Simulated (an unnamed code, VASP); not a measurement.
# Cross-check of BN between VASP and the unnamed code, part 2 of 2

One calculation is typed for both programs; each brings its own data sets. How far apart do they land? The cell is taken from a series of runs on this material, whose earlier steps may have relaxed, scaled, displaced or heated it; both programs get it as it stands.

VASP 6.6.1 and the unnamed code.

So far: Set-up; the unnamed code: G0W0 gap, PBE0 form with 90 % exact exchange.

### 3. VASP: G0W0 gap, PBE0 form with 90 % exact exchange

Level of this step: G0W0 on PBE0; plane waves and PAW (B_GW, N_GW) (VASP).

The same cell, functional and mesh now go to VASP, with its own data sets.

Lines of VASP's logs that name or quote its potential files are left out.

The run reads the wave functions of an earlier VASP run, which isn't shown here.

INCAR

```
SYSTEM = BN
PREC = Accurate
ENCUT = 450
ISMEAR = 0
SIGMA = 0.01
LREAL = .FALSE.
LHFCALC = .TRUE.
AEXX = 0.25
GGA = PE
LASPH = .TRUE.
NBANDS = 160
PRECFOCK = Fast
ALGO = EVGW0
NELMGW = 1
ENCUTGW = 150
NOMEGA = 64
NBANDSGW = 16
LWAVE = .FALSE.
LCHARG = .FALSE.
```

POSCAR

```
BN
1.0
    2.5039900000      0.0000000000      0.0000000000
   -1.2519950000      2.1685189508      0.0000000000
    0.0000000000      0.0000000000      6.6612000000
B N
2 2
Direct
    0.3333333333      0.6666666667      0.2500000000
    0.6666666667      0.3333333333      0.7500000000
    0.3333333333      0.6666666667      0.7500000000
    0.6666666667      0.3333333333      0.2500000000
```

KPOINTS

```
Automatic mesh
0
Gamma
9 9 4
0 0 0
```

The projector-augmented-wave data sets are B_GW and N_GW (PBE family, release 64).

The run is started by

```sh
$ mpirun -np 8 vasp_std
```

Numbers of over 12 decimals in the logs are rounded to 6 here.

The program printed:

```text
[banner, memory and clock lines left out]
running    8 mpi-ranks, on    1 nodes
 distrk:  each k-point on    8 cores,    1 groups
 distr:  one band on    1 cores,    8 groups

 POSCAR found type information on POSCAR B N
 POSCAR found :  2 types and       4 ions
|                                                                             |
|           W    W    AA    RRRRR   N    N  II  N    N   GGGG   !!!           |
|           W    W   A  A   R    R  NN   N  II  NN   N  G    G  !!!           |
|           W    W  A    A  R    R  N N  N  II  N N  N  G       !!!           |
|           W WW W  AAAAAA  RRRRR   N  N N  II  N  N N  G  GGG   !            |
|           WW  WW  A    A  R   R   N   NN  II  N   NN  G    G                |
|           W    W  A    A  R    R  N    N  II  N    N   GGGG   !!!           |
|                                                                             |
|     For optimal performance we recommend to set                             |
|       NCORE = 2 up to number-of-cores-per-socket                            |
|     NCORE specifies how many cores store one orbital (NPAR=cpu/NCORE).      |
|     This setting can greatly improve the performance of VASP for DFT.       |
|     The default, NCORE=1 might be grossly inefficient on modern             |
|     multi-core architectures or massively parallel machines. Do your [...]  |
|     Unfortunately you need to use the default for GW and RPA                |
|     calculations (for HF NCORE is supported but not extensively tested      |
|     yet).                                                                   |
|                                                                             |

|                                                                             |
|           W    W    AA    RRRRR   N    N  II  N    N   GGGG   !!!           |
|           W    W   A  A   R    R  NN   N  II  NN   N  G    G  !!!           |
|           W    W  A    A  R    R  N N  N  II  N N  N  G       !!!           |
|           W WW W  AAAAAA  RRRRR   N  N N  II  N  N N  G  GGG   !            |
|           WW  WW  A    A  R   R   N   NN  II  N   NN  G    G                |
|           W    W  A    A  R    R  N    N  II  N    N   GGGG   !!!           |
|                                                                             |
|     The default for ENCUTGWSOFT is different in this version of VASP.       |
|     please manually set ENCUTGWSOFT =150 in the INCAR file.                 |
|                                                                             |

 LDA part: xc-table for (Slater+PW92), standard interpolation
 found WAVECAR, reading the header
 POSCAR, INCAR and KPOINTS ok, starting setup
 FFT: planning ... GRIDC
 FFT: planning ... GRID_SOFT
 FFT: planning ... GRID
 reading WAVECAR
 the WAVECAR file was read successfully
 initial charge from wavefunction

 The Fermi energy was updated, please check that it is located mid-gap
 values below the HOMO (VB) or above the LUMO (CB) will cause erroneous energies
 E-fermi :   4.3260

 calculate exact exchange contribution
 the WAVEDER file was read successfully
energies w=
    0.000    0.000    0.796    0.000    1.591    0.000    2.382    0.000
    3.167    0.000    3.946    0.000    4.717    0.000    5.479    0.000
    6.232    0.000    6.975    0.000    7.707    0.000    8.429    0.000
    9.141    0.000    9.843    0.000   10.537    0.000   11.223    0.000
   11.902    0.000   12.574    0.000   13.241    0.000   13.905    0.000
   14.566    0.000   15.226    0.000   15.887    0.000   16.549    0.000
   17.215    0.000   17.886    0.000   18.565    0.000   19.252    0.000
   19.951    0.000   20.663    0.000   21.391    0.000   22.138    0.000
   22.906    0.000   23.700    0.000   24.522    0.000   25.376    0.000
   26.268    0.000   27.202    0.000   28.184    0.000   29.221    0.000
   30.323    0.000   31.496    0.000   32.752    0.000   34.104    0.000
   35.567    0.000   37.159    0.000   38.904    0.000   40.825    0.000
   42.958    0.000   45.344    0.000   48.036    0.000   51.099    0.000
   54.623    0.000   58.723    0.000   63.558    0.000   69.346    0.000
   76.402    0.000   85.194    0.000   96.443    0.000  111.336    0.000
  131.956    0.000  162.345    0.000  211.489    0.000  304.254    0.000
 responsefunction array rank=     176
 LDA part: xc-table for (Slater+PW92), standard interpolation

 allocating   8 responsefunctions rank=   176
 shmem allocating  64 responsefunctions rank=   176
 response function shared by NCSHMEM nodes    1
 Doing            8  frequencies on each core in blocks of           64
NQ=   1    0.0000    0.0000    0.0000,
|.........|.........|.........|.........|.........|.........|.........|.........
 performed        972000 updates of chi_q(r,r)
 total number of BLAS operations        177.35 Gflops
NQ=   2    0.1111    0.0000    0.0000,
|.........|.........|.........|.........|.........|.........|.........|.........
 performed       2743000 updates of chi_q(r,r)
 total number of BLAS operations        526.58 Gflops
NQ=   3    0.2222   -0.0000    0.0000,
|.........|.........|.........|.........|.........|.........|.........|.........
[...]
|.........|.........|.........|.........|.........|.........|.........|.........
 performed      14105000 updates of chi_q(r,r)
 total number of BLAS operations       2630.36 Gflops
[... 15 lines left out ...]
 total number of BLAS operations       3824.08 Gflops
NQ=  13    0.0000    0.0000    0.2500,
|.........|.........|.........|.........|.........|.........|.........|.........
 performed      22078000 updates of chi_q(r,r)
 total number of BLAS operations       4067.74 Gflops
NQ=  14    0.1111    0.0000    0.2500,
|.........|.........|.........|.........|.........|.........|.........|.........
 performed      24064000 updates of chi_q(r,r)
 total number of BLAS operations       4484.72 Gflops
NQ=  15    0.2222   -0.0000    0.2500,
|.........|.........|.........|.........|.........|.........|.........|.........
 performed      26050000 updates of chi_q(r,r)
 total number of BLAS operations       4861.52 Gflops
NQ=  16    0.3333   -0.0000    0.2500,
|.........|.........|.........|.........|.........|.........|.........|.........
 performed      28036000 updates of chi_q(r,r)
 total number of BLAS operations       5219.01 Gflops
NQ=  17    0.4444   -0.0000    0.2500,
|.........|.........|.........|.........|.........|.........|.........|.........
 performed      30022000 updates of chi_q(r,r)
 total number of BLAS operations       5553.07 Gflops
NQ=  18    0.1111    0.1111    0.2500,
|.........|.........|.........|.........|.........|.........|.........|.........
 performed      32284000 updates of chi_q(r,r)
 total number of BLAS operations       5982.33 Gflops
NQ=  19    0.2222    0.1111    0.2500,
|.........|.........|.........|.........|.........|.........|.........|.........
 performed      34730000 updates of chi_q(r,r)
 total number of BLAS operations       6452.62 Gflops
NQ=  20    0.3333    0.1111    0.2500,
|.........|.........|.........|.........|.........|.........|.........|.........
 performed      37176000 updates of chi_q(r,r)
 total number of BLAS operations       6887.20 Gflops
NQ=  21    0.4444    0.1111    0.2500,
|.........|.........|.........|.........|.........|.........|.........|.........
 performed      39438000 updates of chi_q(r,r)
 total number of BLAS operations       7262.52 Gflops
NQ=  22    0.2222    0.2222    0.2500,
|.........|.........|.........|.........|.........|.........|.........|.........
 performed      41700000 updates of chi_q(r,r)
 total number of BLAS operations       7680.71 Gflops
NQ=  23    0.3333    0.2222    0.2500,
|.........|.........|.........|.........|.........|.........|.........|.........
 performed      44146000 updates of chi_q(r,r)
 total number of BLAS operations       8109.48 Gflops
NQ=  24    0.3333    0.3333    0.2500,
|.........|.........|.........|.........|.........|.........|.........|.........
 performed      45466000 updates of chi_q(r,r)
 total number of BLAS operations       8347.16 Gflops
NQ=  25    0.0000    0.0000    0.5000,
|.........|.........|.........|.........|.........|.........|.........|.........
 performed      46438000 updates of chi_q(r,r)
 total number of BLAS operations       8571.95 Gflops
NQ=  26    0.1111    0.0000    0.5000,
|.........|.........|.........|.........|.........|.........|.........|.........
 performed      48209000 updates of chi_q(r,r)
 total number of BLAS operations       8943.78 Gflops
NQ=  27    0.2222   -0.0000    0.5000,
|.........|.........|.........|.........|.........|.........|.........|.........
 performed      49980000 updates of chi_q(r,r)
 total number of BLAS operations       9288.57 Gflops
NQ=  28    0.3333   -0.0000    0.5000,
|.........|.........|.........|.........|.........|.........|.........|.........
 performed      51751000 updates of chi_q(r,r)
 total number of BLAS operations       9598.91 Gflops
NQ=  29    0.4444   -0.0000    0.5000,
|.........|.........|.........|.........|.........|.........|.........|.........
 performed      53522000 updates of chi_q(r,r)
 total number of BLAS operations       9900.91 Gflops
NQ=  30    0.1111    0.1111    0.5000,
|.........|.........|.........|.........|.........|.........|.........|.........
 performed      55293000 updates of chi_q(r,r)
 total number of BLAS operations      10254.60 Gflops
NQ=  31    0.2222    0.1111    0.5000,
|.........|.........|.........|.........|.........|.........|.........|.........
 performed      57432000 updates of chi_q(r,r)
 total number of BLAS operations      10650.08 Gflops
NQ=  32    0.3333    0.1111    0.5000,
|.........|.........|.........|.........|.........|.........|.........|.........
 performed      59571000 updates of chi_q(r,r)
 total number of BLAS operations      11014.95 Gflops
NQ=  33    0.4444    0.1111    0.5000,
|.........|.........|.........|.........|.........|.........|.........|.........
 performed      61342000 updates of chi_q(r,r)
 total number of BLAS operations      11292.64 Gflops
NQ=  34    0.2222    0.2222    0.5000,
|.........|.........|.........|.........|.........|.........|.........|.........
 performed      63113000 updates of chi_q(r,r)
 total number of BLAS operations      11611.43 Gflops
NQ=  35    0.3333    0.2222    0.5000,
|.........|.........|.........|.........|.........|.........|.........|.........
 performed      65252000 updates of chi_q(r,r)
 total number of BLAS operations      11966.37 Gflops
NQ=  36    0.3333    0.3333    0.5000,
|.........|.........|.........|.........|.........|.........|.........|.........
 performed      66398000 updates of chi_q(r,r)
 total number of BLAS operations      12189.55 Gflops
 resolving degeneracies of screened two electron integrals

 calculate QP shifts <psi_nk| G(iteration)W_0 |psi_nk>: iteration 1
 entering main loop
```

From OUTCAR (step 3):

```text
ion  position               nearest neighbor table
   1  0.333  0.667  0.250-   4 1.45   4 1.45   4 1.45
   2  0.667  0.333  0.750-   3 1.45   3 1.45   3 1.45
   3  0.333  0.667  0.750-   2 1.45   2 1.45   2 1.45
   4  0.667  0.333  0.250-   1 1.45   1 1.45   1 1.45

  LATTYP: Found a hexagonal cell.
 ALAT       =     2.5039900000
 C/A-ratio  =     2.6602342661

 Subroutine GETGRP returns: Found 24 space group operations
 (whereof 12 operations were pure point group operations)

The static configuration has the point symmetry D_3d.
 The point group associated with its full space group is D_6h.

 Found     36 irreducible k-points:

   k-points           NKPTS =     36   k-points in BZ     NKDIM =    324   number of bands    NBANDS=    160

   dimension x,y,z NGX =    18 NGY =   18 NGZ =   48
   dimension x,y,z NGXF=    36 NGYF=   36 NGZF=   96

   ENCUT  =  450.0 eV  33.07 Ry    5.75 a.u.   4.33  4.33 11.52*2*pi/ulx,y,z

   NELECT =      16.0000    total number of electrons

  energy-cutoff  :      450.00
  volume of cell :       36.17
      direct lattice vectors                 reciprocal lattice vectors
     2.503990000  0.000000000  0.000000000     0.399362617  0.230572115  0.000000000
    -1.251995000  2.168518951  0.000000000     0.000000000  0.461144229  0.000000000
     0.000000000  0.000000000  6.661200000     0.000000000  0.000000000  0.150123101

 k-points in reciprocal lattice and weights: Automatic mesh
   0.00000000  0.00000000  0.00000000       0.003
   0.11111111  0.00000000  0.00000000       0.019
   0.22222222 -0.00000000  0.00000000       0.019
   0.33333333 -0.00000000  0.00000000       0.019
   0.44444444 -0.00000000  0.00000000       0.019
   0.11111111  0.11111111  0.00000000       0.019
   0.22222222  0.11111111  0.00000000       0.037
   0.33333333  0.11111111  0.00000000       0.037
   0.44444444  0.11111111  0.00000000       0.019
[...]
0.33333333  0.22222222  0.50000000       0.037
   0.33333333  0.33333333  0.50000000       0.006

 E-fermi :   4.3260

 QP shifts <psi_nk| G(iteration)W_0 |psi_nk>: iteration 1
 for sc-GW calculations column KS-energies equals QP-energies in previous step
 and V_xc(KS)=  KS-energies - (<T + V_ion + V_H > + <T+V_H+V_ion>^1  + <V_x>^1)
 k-point   1 :       0.0000    0.0000    0.0000
  band No.  KS-energies  QP-energies   sigma(KS)   V_xc(KS)     V^pw_x(r,r')   Z            occupation Imag(sigma)
    ...
      5      -0.5058      -0.6927     -19.7944     -19.5691     -22.6329       0.8295       2.0000       0.0648
      6      -0.5058      -0.6927     -19.7944     -19.5691     -22.6329       0.8295       2.0000       0.0648
      7      -0.4678      -0.6488     -19.8249     -19.6068     -22.6577       0.8300       2.0000       0.0646
      8      -0.4678      -0.6488     -19.8249     -19.6068     -22.6577       0.8300       2.0000       0.0646
      9       8.2211       8.1087      -7.8195      -7.6898      -4.2027       0.8668       0.0000      -0.0658
     10      13.8340      14.1391     -11.2578     -11.6343      -6.6053       0.8105       0.0000      -0.1178
     11      15.1717      15.9971     -11.7580     -12.7373      -7.1368       0.8429       0.0000      -0.0814
     12      15.1717      15.9971     -11.7580     -12.7373      -7.1368       0.8429       0.0000      -0.0814
    ...

 k-point   2 :       0.1111    0.0000    0.0000
  band No.  KS-energies  QP-energies   sigma(KS)   V_xc(KS)     V^pw_x(r,r')   Z            occupation Imag(sigma)
    ...
      5      -1.5489      -1.7834     -19.5406     -19.2557     -22.5425       0.8229       2.0000       0.0713
      6      -1.5117      -1.7406     -19.5579     -19.2801     -22.5485       0.8237       2.0000       0.0709
      7      -0.9848      -1.1846     -19.6386     -19.3968     -22.5441       0.8265       2.0000       0.0672
      8      -0.9368      -1.1312     -19.6776     -19.4427     -22.5766       0.8275       2.0000       0.0669
      9       8.6602       8.5561      -7.8341      -7.7137      -4.1944       0.8650       0.0000      -0.0666
     10      13.6824      14.0231     -11.5521     -11.9739      -6.8776       0.8076       0.0000      -0.1191
     11      14.8404      15.5469     -11.6134     -12.4524      -6.9852       0.8421       0.0000      -0.0836
     12      15.1542      15.9134     -11.7170     -12.6192      -7.0868       0.8416       0.0000      -0.0824
    ...

 k-point   3 :       0.2222   -0.0000    0.0000
  band No.  KS-energies  QP-energies   sigma(KS)   V_xc(KS)     V^pw_x(r,r')   Z            occupation Imag(sigma)
    ...
      5      -3.8929      -4.1991     -19.1191     -18.7410     -22.5583       0.8100       2.0000       0.0932
      6      -2.1653      -2.4268     -16.6017     -16.2762     -19.4267       0.8034       2.0000       0.0935
      7      -2.0070      -2.2342     -19.3943     -19.1178     -22.4719       0.8217       2.0000       0.0737
      8      -1.9482      -2.1689     -19.4423     -19.1739     -22.5126       0.8221       2.0000       0.0734
      9       9.7785       9.7013      -7.8701      -7.7807      -4.1178       0.8623       0.0000      -0.0702
     10      12.7957      13.2000     -11.8882     -12.3872      -7.2456       0.8102       0.0000      -0.1146
     11      13.6801      14.0353     -11.3517     -11.8007      -6.0508       0.7911       0.0000      -0.1525
     12      14.2107      14.7868     -11.3915     -12.0757      -6.8028       0.8420       0.0000      -0.0835
    ...

 k-point   4 :       0.3333   -0.0000    0.0000
  band No.  KS-energies  QP-energies   sigma(KS)   V_xc(KS)     V^pw_x(r,r')   Z            occupation Imag(sigma)
    ...
      5      -2.9543      -3.2037     -19.2406     -18.9353     -22.5003       0.8169       2.0000       0.0807
      6      -2.8893      -3.1311     -19.2930     -18.9972     -22.5449       0.8175       2.0000       0.0803
      7      -2.6203      -2.9846     -15.3380     -14.8850     -18.0800       0.8040       2.0000       0.0973
      8      -0.7697      -0.9886     -16.9822     -16.7127     -19.4946       0.8122       2.0000       0.0763
      9      10.2678      10.5566     -10.3039     -10.6507      -5.9674       0.8329       0.0000      -0.0901
     10      11.2064      11.6295     -11.6549     -12.1715      -7.1240       0.8191       0.0000      -0.1015
     11      11.3334      11.3401      -8.3022      -8.3100      -4.3176       0.8557       0.0000      -0.0779
     12      13.6932      14.1788     -11.2461     -11.8230      -6.6883       0.8417       0.0000      -0.0831
    ...

[... 4 further parts left out ...]
```

### 4. Side by side

Known differences besides the potentials themselves: exact exchange at q = 0 is treated differently, which shows on coarse meshes; VASP keeps PBE cores, the unnamed code makes them for the functional; fixed occupations in the unnamed code, narrow Gaussian smearing in VASP; the cutoff is 420 eV in the unnamed code and 450 eV in VASP; the unnamed code integrates over frequency by contour deformation, VASP on a grid of NOMEGA points; the unnamed code's G0W0 levels solve the quasiparticle equation, VASP's are linearised. Total energies have different zeros and are not compared.

The two programs side by side:

```csv
quantity,unnamed code,VASP,difference
G0W0 gap on the mesh (eV),8.51,6.82,+1.69
Kohn-Sham gap under it (eV),12.35,6.50,+5.86
```

### 5. Outcome

```json
{"difference in G0W0 gap on the mesh (G0W0 gap, PBE0 form with 90 % exact exchange)": "1.7 eV"}
```

**Reading.** The difference in G0W0 gap on the mesh is 1.7 eV (G0W0 gap, PBE0 form with 90 % exact exchange). What causes the difference of the G0W0 gap, PBE0 form with 90 % exact exchange pair stays open here. How closely two codes agree says nothing of how well the functional describes the real material.

### Correction: the share of exact exchange, and the frequency grid

The two programs did not start from the same functional. The comparison was meant to have 90 % exact exchange, as the headings say and as the unnamed code was given, but the INCAR of VASP's run of step 3 has AEXX = 0.25. That is a valid input, so VASP had no reason to object, and the first comparison says nothing about the programs. The ground state, the empty bands and the GW step all have to be run again with the right share.

The frequency grid is coarse too. The input set NOMEGA = 64 and nothing else about the grid, which reaches 304 eV with a spacing of 0.69 eV near 10 eV. A coarse grid also brings a wide broadening, because the default CSHIFT goes as OMEGAMAX/NOMEGA, and that shifts the quasiparticle levels.

The rerun takes more frequencies, sets the end of the grid's dense part (OMEGAMAX), and fixes CSHIFT so that grid and broadening can be tested one at a time. After a fresh ground state and empty bands, the GW step runs with these changes:

```diff
-AEXX = 0.25
+AEXX = 0.9
-NOMEGA = 64
+NOMEGA = 384
+MAXMEM = 1400
+OMEGAMAX = 30
+CSHIFT = 0.2
```

MAXMEM only caps each rank's memory. All runs of the test:

| run | NOMEGA | OMEGAMAX (eV) | CSHIFT (eV) | spacing near 10 eV (eV) | gap (eV) |
| --- | --- | --- | --- | --- | --- |
| first run | 64 | default | default | 0.69 | 6.821 |
| with AEXX mended | 64 | default | default | 0.83 | 8.553 |
| test | 192 | 30 | 0.4 | 0.31 | 8.551 |
| test | 192 | 30 | 0.2 | 0.31 | 8.541 |
| rerun | 384 | 30 | 0.2 | 0.15 | 8.543 |

Doubling the grid from 192 to 384 points moves the gap by 1 meV. Halving the broadening from 0.4 to 0.2 eV moves it by 9 meV. So the frequency integration is now good to about 0.02 eV. Differences are taken before rounding. The first run was on 8 MPI ranks of Intel Xeon Platinum 8488C (Sapphire Rapids), shared host. The new runs used another build of VASP 6.6.1, on 16 MPI ranks of AMD EPYC (Zen 3) in a virtual machine, shared host.

The quasiparticle gap on this mesh is 8.54 eV, not 6.82 eV: the first set-up put it 1.72 eV (20 %) too low. The smallest direct gap goes from 7.17 to 8.90 eV. The reruns keep the bands, response cutoff and k mesh of the first, so they say nothing about convergence in those.

Beside the unnamed code, whose run is unchanged:

| quantity (eV) | unnamed code | VASP, first | VASP, rerun | difference, first | difference, rerun |
| --- | --- | --- | --- | --- | --- |
| G0W0 gap | 8.51 | 6.82 | 8.54 | +1.69 | -0.03 |
| starting gap | 12.35 | 6.50 | 12.36 | +5.86 | -0.01 |

The two programs' G0W0 gaps were 1.69 eV apart, and now are 0.03 eV apart. Most of the first difference came from VASP's set-up.

[Lines on the potential files, build, host, timing and source positions are cut from VASP's logs without a mark.]

[Logs are printed without paths, hosts, clocks, repeated set-up lines and the standing remarks that a program may print on its own settings, such as how far it seeks lower states.]

[Hosts, paths, dates, database ids (printed as entryN), source tags and the programs' standing remarks are cut or masked in the printed files.]

[VASP runs that did not converge can be left out without a line of their own.]
